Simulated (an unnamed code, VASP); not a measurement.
# InGa2N3 in two plane-wave programs, part 2 of 2

One calculation is typed for both programs; each brings its own data sets. How far apart do they land? The cell is taken from a series of runs on this material, whose earlier steps may have relaxed, scaled, displaced or heated it; both programs get it as it stands.

VASP 6.6.1 and the unnamed code.

So far: The starting structure; VASP: G0W0 gap, PBE, DFT+U.

## Step 3: unnamed code: G0W0 gap, PBE, DFT+U

Level of this step: the unnamed code beside VASP: G0W0 on Kohn-Sham DFT, plane waves, PBE, DFT+U (unnamed code).

The unnamed code runs on its PAW soft_1 files.

The same cell, functional and mesh now go to the unnamed code, which takes its cutoff from its data sets.

input.yaml reads:

```yaml
crystal:
  lattice:
    - [5.0043409607, -2.8865205108, 0.0]
    - [5.0043409607, 2.8865205108, 0.0]
    - [0.0, 0.0, 5.390303]
  atoms:
    - { symbol: In, position: [0.325265, 0.674735, 0.989696] }
    - { symbol: In, position: [0.674735, 0.325265, 0.489696] }
    - { symbol: Ga, position: [0.007088, 0.333852, 0.992575] }
    - { symbol: Ga, position: [0.666148, 0.992912, 0.992575] }
    - { symbol: Ga, position: [0.992912, 0.666148, 0.492575] }
    - { symbol: Ga, position: [0.333852, 0.007088, 0.492575] }
    - { symbol: "N", position: [0.026825, 0.333679, 0.358883] }
    - { symbol: "N", position: [0.666321, 0.973175, 0.358883] }
    - { symbol: "N", position: [0.973175, 0.666321, 0.858883] }
    - { symbol: "N", position: [0.333679, 0.026825, 0.858883] }
    - { symbol: "N", position: [0.307445, 0.692555, 0.395389] }
    - { symbol: "N", position: [0.692555, 0.307445, 0.895389] }
kpoints:
  mp_grid: { grid: [3, 3, 2] }
hamiltonian:
  xc: pbe
  hubbard:
    projectors: ortho-atomic
    sites: [{ species: In, l: d, u_eff: 1.0 }]
  pseudopotentials: { kind: paw, paw: { folder: soft_1 } }
scf:
  occupations: { method: fixed }
gw:
  n_empty_bands: 649
  ecut_chi: 150.0
  qp_bands: [v4, c4]
  qp_kpoints: band_edges
  screening: { model: contour_deformation }
```

Run with:

```sh
dft run input.yaml --threads 2 --pin off --max-ram 92160MiB --backend cuda --events-out ev --progress --plain --runs-dir out --devices 1 --max-vram 13GiB
```

Numbers of over 12 decimals in the logs are rounded to 6 here.

Output:

```text
GPUs: using 1 of 1 available (devices: 1).
Engine: dft, x86_64-unknown-linux-gnu
Pseudopotentials: kind: paw
Pseudopotential: In, paw, valence charge 13, recommended cutoff 420 eV (normal), soft_1/In.paw
Pseudopotential: Ga, paw, valence charge 13, recommended cutoff 420 eV (normal), soft_1/Ga.paw
Pseudopotential: N, paw, valence charge 5, recommended cutoff 420 eV (normal), soft_1/N.paw
Functional definition: PBE
  parameter kappa = 0.804
  parameter beta = 0.066725
  exchange = pbe_x(kappa = kappa, mu = beta*pi^2/3)
  correlation = pbe_c(beta = beta)
device memory: the entry about to start is reckoned to put 2.4 GiB on a device that reports 63.2 GiB free (of which the cap on the GPU budget leaves the run 13.0 GiB)
GPU FFT provider: cuFFT
GPU libraries: cuBLAS 13.8.2, cuFFT 12.4.0, cuSOLVER 12.3.4
Crystal: 12 atoms, lattice volume = 155.727 Å³
Basis set: ecut = 420 eV, 3007 PW (Γ)
Bands: 66, of which v1, the nominal top of the filled ones, is band 54 counted from 1 (53 counted from 0)
Symmetry: 4 space group operations
Space group: Cmc21 (ITA 36), of the structure as read, at distance tolerance 5.4e-5 Å
k-points: 8 of 18
Non-local potential: In, projectors of the file, l = 0: 2, l = 1: 2, l = 2: 2, l = 3: 1
Non-local potential: Ga, projectors of the file, l = 0: 2, l = 1: 2, l = 2: 3, l = 3: 1
Non-local potential: N, projectors of the file, l = 0: 2, l = 1: 2, l = 2: 1
PAW form: soft (Blöchl's): semilocal exchange-correlation on the pseudo side does not see the compensation charge
PAW one-centre angular grid: In, 590 points (default); XC on 64 Gauss nodes
PAW one-centre angular grid: Ga, 590 points (default); XC on 64 Gauss nodes
PAW one-centre angular grid: N, 110 points (default); XC on 64 Gauss nodes
Initial density: superposition of atomic densities (chi_scale 0.1, normalization cell, long waves of neutral atoms under a Hubbard term (reshape's long-wave potential 0.03 eV rms, cloud 2.13 Å wide))
Initial wavefunctions: pseudopotential atomic-orbital guess
GPU buffer pool allocated for 64000 grid points (all kernels)
GPU transforms: local potential and band sums: pruned to the plane-wave sphere, on 40×40×40
Functional: x = pbe(κ = 0.804, μ = 0.219515), c = pbe(β = 0.066725)
SCF iter   1: F=—  HF=-28638.476127 eV  |F-HF|=—  |Δ(HF+E_count)|=         —  Δρ=9.46e-2  dr2=1.40e1  ethr=3.10e-3  ⟨swp⟩=4.9  Hψ=1521  notcnv=0  defer=75
preconditioner: auto → Resta (q_TF=auto, 2.567 Å⁻¹)  ε∞=4.7  [insulator: Δε(μ)=1.707 eV  Ē_g=16.063 eV  n_scr=46 (ndim 8)  ℏωp=30.9 eV  f_vac=0.000  ε∞_Penn≈4.7]
SCF iter   2: F=—  HF=-28635.110293 eV  |F-HF|=—  |Δ(HF+E_count)|=    3.37e0  Δρ=4.08e-2  dr2=1.41e0  ethr=3.10e-3  ⟨swp⟩=2.6  Hψ=1099  notcnv=0  defer=70
SCF iter   3: F=—  HF=-28634.903857 eV  |F-HF|=—  |Δ(HF+E_count)|=   2.06e-1  Δρ=1.71e-2  dr2=3.49e-1  ethr=1.30e-3  ⟨swp⟩=2.0  Hψ=501  notcnv=0  defer=80
SCF iter   4: F=—  HF=-28634.860521 eV  |F-HF|=—  |Δ(HF+E_count)|=   4.33e-2  Δρ=2.77e-3  dr2=1.50e-2  ethr=3.23e-4  ⟨swp⟩=2.9  Hψ=893  notcnv=0  defer=80
SCF iter   5: F=—  HF=-28634.860877 eV  |F-HF|=—  |Δ(HF+E_count)|=   3.56e-4  Δρ=2.34e-3  dr2=5.44e-3  ethr=1.39e-5  ⟨swp⟩=2.0  Hψ=929  notcnv=0  defer=80
SCF iter   6: F=—  HF=-28634.863739 eV  |F-HF|=—  |Δ(HF+E_count)|=   2.86e-3  Δρ=9.31e-4  dr2=1.05e-3  ethr=5.04e-6  ⟨swp⟩=2.0  Hψ=817  notcnv=0  defer=80
SCF iter   7: F=—  HF=-28634.864430 eV  |F-HF|=—  |Δ(HF+E_count)|=   6.91e-4  Δρ=1.93e-4  dr2=6.89e-5  ethr=9.77e-7  ⟨swp⟩=2.1  Hψ=895  notcnv=0  defer=80
SCF iter   8: F=—  HF=-28634.864514 eV  |F-HF|=—  |Δ(HF+E_count)|=   8.41e-5  Δρ=4.23e-5  dr2=3.22e-6  ethr=6.38e-8  ⟨swp⟩=2.0  Hψ=958  notcnv=0  defer=56
SCF iter   9: F=—  HF=-28634.864519 eV  |F-HF|=—  |Δ(HF+E_count)|=   5.33e-6  Δρ=2.22e-5  dr2=8.67e-7  ethr=2.98e-9  ⟨swp⟩=2.0  Hψ=917  notcnv=0  defer=66
SCF iter  10: F=-28634.864519 eV  HF=-28634.864519 eV  |F-HF|=1.46e-11  |Δ(HF+E_count)|=   9.91e-8  Δρ=7.06e-6  dr2=7.77e-8  ethr=9.26e-11  ⟨swp⟩=9.6  Hψ=2150  notcnv=0
SCF 1 converged in 10 iterations: F = -28634.864519 eV  dr2 = 7.77e-8
  greatest PAW one-centre occupation: 0.995 electrons in one spin orbital (limit 2), on the Ga atom at site 2 (counted from 0), in its partial waves of l = 2
device memory: the entry about to start is reckoned to put 3.0 GiB on a device that reports 61.8 GiB free (of which the cap on the GPU budget leaves the run 13.0 GiB)
NSCF: frozen V_eff on 8 k-points
the band table was solved once the SCF had ended and its energy, with any forces and stress, was formed, with the checks that follow a solve (1390 applications of the Hamiltonian). They found nothing against the state; the energy, forces and stress were not computed again (output.eigenvalues in the input reference)
device memory: the entry about to start is reckoned to put 6.3 GiB on a device that reports 61.4 GiB free (of which the cap on the GPU budget leaves the run 13.0 GiB)
NSCF: frozen V_eff on 8 k-points
G₀W₀ screening: q 1/8
[... further progress lines ...]
[...]
E_paw        = -17177.949767  (= ΣΔE_a)
  E_vpaw       = -2346.388340  (= ΣTr[D̂ρ^β])
  E_aug_tail   = 0.004690  (compensation charges beyond the density's cutoff)
  E_ewald      = -9101.887418
  E_smearing   = -0.000000  (= −TS)
  E_closure    = -0.000000  (closes the sum)
  Σ components = -28634.864519   (vs F -28634.864519, Δ=0.00e0)
--- Band table (eV; the first three rows and the last of 8) ---
  k-point 0: bands = [... 50 lower, 8.4828, 9.3373, 9.3708, 9.3728, 10.2701, 12.8023, 14.5688, 14.6017, ... 8 higher]
  k-point 1: bands = [... 50 lower, 8.8988, 8.8988, 8.9113, 8.9113, 12.6574, 12.6574, 15.0628, 15.0628, ... 8 higher]
  k-point 2: bands = [... 50 lower, 8.0195, 8.2144, 8.9723, 9.0012, 12.1594, 13.7935, 14.5684, 14.8456, ... 8 higher]
  k-point 7: bands = [... 50 lower, 8.0824, 8.0824, 8.1417, 8.1417, 13.3366, 13.3366, 13.8976, 13.8976, ... 8 higher]
Occupation matrices written to <dir>
--- G₀W₀: contour deformation, 7 samples at zero and on the imaginary axis and 1 off it, 18 q-points, 649 empty bands' worth ---
  eigenvalues of the whole cell's RPA ε∞ on this k-mesh (on a slab, of 1 + 4πα/V) = 16.6445, 16.6520, 16.7594; static W/v taken at q = 0 is 0.059966
  bands read: the sum over 703 bands ends inside a degenerate multiplet in 4 slots, whose members it reads at an even weight; the widest, k=1: bands 703 to 704 (counted from 1) at 1/2 each
  gw.qp_kpoints: band_edges: 7 of 8 stored k-points solved, in 1 pass; an edge of the gap read off the rows below is read off those points alone
    valence top: of the k-points left out ik 5 came nearest to being solved in a further pass, in band 53 (counted from 1, as in the quasiparticle table): it holds the edge there only if its correction is more favourable than any solved in that band by at least 0.928 eV; those differ by 0.092 eV
    conduction bottom: of the k-points left out ik 5 came nearest to being solved in a further pass, in band 57 (counted from 1, as in the quasiparticle table): it holds the edge there only if its correction is more favourable than any solved in that band by at least 3.422 eV; those differ by 0.437 eV
    ik  band        ε_KS         Σx   Σc(E_QP)       V_xc       Z   E_QP_lin       E_QP  E_QP is
     0    51      8.4828   -22.1611     3.2310   -18.4614  0.7064     7.9978     8.0140  root
     0    52      9.3373   -23.0270     3.1253   -19.4974  0.7078     8.9218     8.9330  root
     0    53      9.3708   -23.1192     2.9895   -19.7442  0.7095     8.9755     8.9854  root
     0    54      9.3728   -23.0806     2.9808   -19.7132  0.7097     8.9763     8.9862  root
     0    55     10.2701   -11.5132    -3.5712   -15.3339  0.7431    10.5233    10.5197  root
     0    56     12.8023   -10.1479    -4.5081   -15.0013  0.7491    13.1555    13.1476  root
     0    57     14.5688    -7.1560    -4.3819   -11.5666  0.7570    14.5976    14.5975  root
     0    58     14.6017    -7.3372    -4.4157   -11.8096  0.7551    14.6585    14.6583  root
     1    51      8.8988   -22.6616     3.1484   -19.0771  0.7081     8.4492     8.4626  root
     1    52      8.8988   -22.6616     3.1484   -19.0771  0.7081     8.4492     8.4626  root
     1    53      8.9113   -22.6213     3.1416   -19.0454  0.7081     8.4636     8.4770  root
     1    54      8.9113   -22.6213     3.1416   -19.0454  0.7081     8.4636     8.4770  root
     1    55     12.6574   -11.1265    -4.2079   -15.7082  0.7357    13.0403    13.0311  root
     1    56     12.6574   -11.1265    -4.2079   -15.7082  0.7357    13.0403    13.0311  root
     1    57     15.0628    -9.1039    -4.8692   -14.3252  0.7435    15.4236    15.4150  root
     1    58     15.0628    -9.1039    -4.8692   -14.3252  0.7435    15.4236    15.4150  root
     2    51      8.0195   -21.6673     3.3443   -17.8073  0.7039     7.4827     7.5038  root
     2    52      8.2144   -21.6141     3.2288   -17.9109  0.7038     7.7229     7.7400  root
     2    53      8.9723   -22.6795     3.1037   -19.1474  0.7082     8.5311     8.5440  root
     2    54      9.0012   -22.6615     3.1880   -19.0379  0.7071     8.5520     8.5655  root
     2    55     12.1594   -12.2211    -3.7466   -16.3073  0.7294    12.5065    12.4991  root
     2    56     13.7935   -11.0133    -4.6973   -16.1614  0.7285    14.2594    14.2444  root
     2    57     14.5684   -10.4328    -4.8406   -15.7378  0.7322    15.0489    15.0327  root
     2    58     14.8456   -10.0352    -4.8238   -15.2840  0.7318    15.2831    15.2706  root
[...]
7    51      8.0824   -21.5613     3.3142   -17.7460  0.7034     7.5619     7.5813  root
     7    52      8.0824   -21.5613     3.3142   -17.7460  0.7034     7.5619     7.5813  root
     7    53      8.1417   -21.3837     3.2504   -17.6556  0.7023     7.6467     7.6640  root
     7    54      8.1417   -21.3837     3.2504   -17.6556  0.7023     7.6467     7.6640  root
     7    55     13.3366    -9.4992    -4.4220   -14.1885  0.7428    13.6084    13.6039  root
     7    56     13.3366    -9.4992    -4.4220   -14.1885  0.7428    13.6084    13.6039  root
     7    57     13.8976    -8.8476    -4.4713   -13.5606  0.7470    14.1430    14.1394  root
     7    58     13.8976    -8.8476    -4.4713   -13.5606  0.7470    14.1430    14.1394  root
```

Elapsed: 27 s, on 1 × NVIDIA H100 80GB HBM3 (shared by up to 6 runs) with 2 threads of AMD EPYC 7R13 (Zen 3), shared host; peak memory 2 GiB.

## Step 4: Comparison

Known differences besides the potentials themselves: U acts on the PAW sphere in VASP and on atomic orbitals in the unnamed code, so only states and trends compare; fixed occupations in the unnamed code, narrow Gaussian smearing in VASP; the cutoff is 420 eV in the unnamed code and 450 eV in VASP; the unnamed code integrates over frequency by contour deformation, VASP on a grid of NOMEGA points; the unnamed code's G0W0 levels solve the quasiparticle equation, VASP's are linearised. Total energies have different zeros and are not compared.

Compared:

```
                   quantity  unnamed  VASP  difference
  G0W0 gap on the mesh (eV)    1.53  1.56       -0.03
Kohn-Sham gap under it (eV)    0.90  0.91       -0.02
```

## Step 5: Results

```json
{"difference in G0W0 gap on the mesh (G0W0 gap, PBE, DFT+U)": "-0.028 eV"}
```

In words: The difference in G0W0 gap on the mesh is -0.028 eV (G0W0 gap, PBE, DFT+U). How closely two codes agree says nothing of how well the functional describes the real material.

[Lines on the potential files, build, host, timing and source positions are cut from VASP's logs without a mark.]

[Logs are printed without paths, hosts, clocks, repeated set-up lines and the standing remarks that a program may print on its own settings, such as how far it seeks lower states.]

[Hosts, paths, dates, database ids (printed as entryN), source tags and the programs' standing remarks are cut or masked in the printed files.]
